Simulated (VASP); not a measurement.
The system is MgO.

```
Mg O
1.0
     0.00000    2.10610    2.10610
     2.10610    0.00000    2.10610
     2.10610    2.10610    0.00000
Mg O
1 1
Direct
  0.00000 0.00000 0.00000
  0.50000 0.50000 0.50000
```

Base run:

```yaml
Program: VASP 6.6.1
Functional: LDA
Potentials_or_basis: VASP PAW LDA potentials, release 64 (Mg, O)
Cutoff: 600 eV
k_mesh: 8 × 8 × 8
Occupations: fermi-dirac, width 0.02 eV
Spin: no spin polarisation
```

Its results: band gap on the k mesh 4.66 eV, direct; pressure -8.0 GPa.

Task: The run is repeated on the same cell with these changes: potentials or basis from VASP PAW LDA potentials, release 64 (Mg, O) to VASP PAW LDA potentials, release 64 (Mg_sv, O); further incar settings from ALGO = Normal; EDIFF = 1e-06; NBANDS = 11 to ALGO = Normal; EDIFF = 1e-06; NBANDS = 15; valence electrons from 8 to 16. What comes out?

Result: Band gap on the k mesh 4.68 eV, direct; pressure -5.8 GPa.

Caveats: the cutoff is under 1.25 times the usual one of these potentials, so pressure, stress and relaxed cells hold a basis-set (Pulay) error (some runs).


A closer look at the VASP input:

There is a fault in the input of one of the VASP runs behind these results (MgO, LDA, 8×8×8 mesh, Mg_sv). ENCUT = 600 eV leaves little margin over the default cutoff (ENMAX) of the Mg_sv potential. An incomplete basis shows most in the stress, where it acts as a false pressure (Pulay stress), and so also in a relaxed cell. The usual choice for stresses is about 1.3 times the largest ENMAX.

So the calculation was run again with this line in the INCAR, all else as before:

```
ENCUT = 650
```

|  | first run | second run |
| --- | --- | --- |
| pressure (GPa) | -5.79 | -6.17 |
| gap on the k mesh (eV) | 4.68 | 4.68 |

With the change the pressure falls by 0.38 GPa. As far as this setting goes, the second run's values are the better ones. The other settings and the input cell are as before, and weren't tested.

Both runs used VASP 6.6.1, the later one in a build with local bug fixes that don't change this comparison. The second took 6.4 s on one core of an Intel Xeon 6975P-C, on a shared host.

The runs were launched with `mpirun -np 1 vasp_std > vasp.out`.
